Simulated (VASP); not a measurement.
Input of a VASP 6.6.1 run:

File POSCAR:

```
CuCl
1.0
    0.0000000000      2.7100000000      2.7100000000
    2.7100000000      0.0000000000      2.7100000000
    2.7100000000      2.7100000000      0.0000000000
Cu Cl
1 1
Direct
    0.0000000000      0.0000000000      0.0000000000
    0.2500000000      0.2500000000      0.2500000000
```

Contents of INCAR.step1:

```
PREC     = Accurate       # precision mode
ENCUT    = 500            # plane-wave cutoff, eV
EDIFF    = 1E-8           # SCF threshold, eV
ISMEAR   = 0              # smearing method
SIGMA    = 0.01           # smearing width, eV
LREAL    = False          # projectors in reciprocal space
LASPH    = True           # aspherical terms in the spheres
NELM     = 60             # most SCF steps
ALGO     = Normal         # electronic algorithm
LWAVE    = True           # write WAVECAR
LCHARG   = False          # write CHGCAR
GGA      = PE             # functional
```

Contents of INCAR.step2:

```
PREC     = Accurate       # precision mode
ENCUT    = 500            # plane-wave cutoff, eV
EDIFF    = 1E-8           # SCF threshold, eV
ISMEAR   = 0              # smearing method
SIGMA    = 0.01           # smearing width, eV
LREAL    = False          # projectors in reciprocal space
LASPH    = True           # aspherical terms in the spheres
NELM     = 1              # most SCF steps
ALGO     = Exact          # electronic algorithm
LWAVE    = True           # write WAVECAR
LCHARG   = False          # write CHGCAR
GGA      = PE             # functional
NBANDS   = 397            # bands
LOPTICS  = True           # frequency-dependent dielectric function
ISTART   = 1
```

The input INCAR.step3:

```
PREC     = Accurate       # precision mode
ENCUT    = 500            # plane-wave cutoff, eV
EDIFF    = 1E-8           # SCF threshold, eV
ISMEAR   = 0              # smearing method
SIGMA    = 0.01           # smearing width, eV
LREAL    = False          # projectors in reciprocal space
LASPH    = True           # aspherical terms in the spheres
ALGO     = EVGW0          # electronic algorithm
LWAVE    = False          # write WAVECAR
LCHARG   = False          # write CHGCAR
GGA      = PE             # functional
NELMGW   = 1            
NBANDS   = 397            # bands
ENCUTGW  = 180.0          # cutoff of the response function
NOMEGA   = 48             # frequency points
PRECFOCK = Fast         
ISTART   = 1            
NBANDSGW = 17
```

File KPOINTS:

```
regular mesh
0
Gamma
  2 2 2
```

Potentials or basis: VASP PAW PBE potentials, release 64 (Cu_GW, Cl_GW).

The run is started by

```bash
$ cat potpaw_PBE.64/Cu_GW/POTCAR potpaw_PBE.64/Cl_GW/POTCAR > POTCAR
$ cp INCAR.step1 INCAR
$ mpirun -np 1 vasp_std > vasp.out
$ cp INCAR.step2 INCAR
$ mpirun -np 1 vasp_std > vasp.out
$ cp INCAR.step3 INCAR
$ mpirun -np 1 vasp_std > vasp.out
```

Predict the quasiparticle gap.

1.21 eV.

What does it give for the least direct quasiparticle gap?

1.21 eV.

What does it give for the least direct gap of the starting levels on the mesh?

0.62 eV.

What does it give for the band gap of the starting levels on the mesh?

0.62 eV.

Caveat: the k points lie up to 1.00 Å⁻¹ apart; screening cutoff and mesh are small and nothing is extrapolated, so the quasiparticle values aren't converged.

Timing: the VASP run behind this (2 atoms in its input) took 24 s on one MPI rank of Intel Xeon 6975P-C (Granite Rapids). The host was shared, so the time is rough.

A second look at the settings:

The output of the VASP run above holds a warning:

```
Automatic setting of frequency mesh for GW failed. Frequency mesh
properly not suitable for determining QP energies. Consider
increasing number of kpoints.
```

The frequency grid, with NOMEGA = 48 and OMEGAMAX left to VASP, is too coarse for a Kohn–Sham gap of 0.62 eV. The warning speaks of k-points, but it appears when OMEGAMAX/NOMEGA is more than about half the Kohn–Sham gap, and a denser frequency grid ends it on the same k mesh.

So the calculation was run again with these lines in the INCAR, all else as before:

```
NOMEGA = 112
OMEGAMAX = 30
```

The warning no longer appears. A third run, with NOMEGA = 208, tests whether that is enough.

|  | first run | second run | third run |
| --- | --- | --- | --- |
| quasiparticle gap (eV) | 1.21 | 1.16 | 1.08 |

The gap is not yet settled: the two finer grids differ by 0.08 eV. VASP's default broadening (CSHIFT) shrinks with the grid's spacing, so finer grids also sharpen the poles, and the three values, 1.08 to 1.21 eV, show the uncertainty from this source. The k mesh, the bands and the response cutoff are unchanged, so this says nothing about their convergence.

All runs used VASP 6.6.1, the later ones in a build with local bug fixes that don't change this comparison. The second took 29 s on one core of an Intel Xeon 6975P-C, on a shared host.
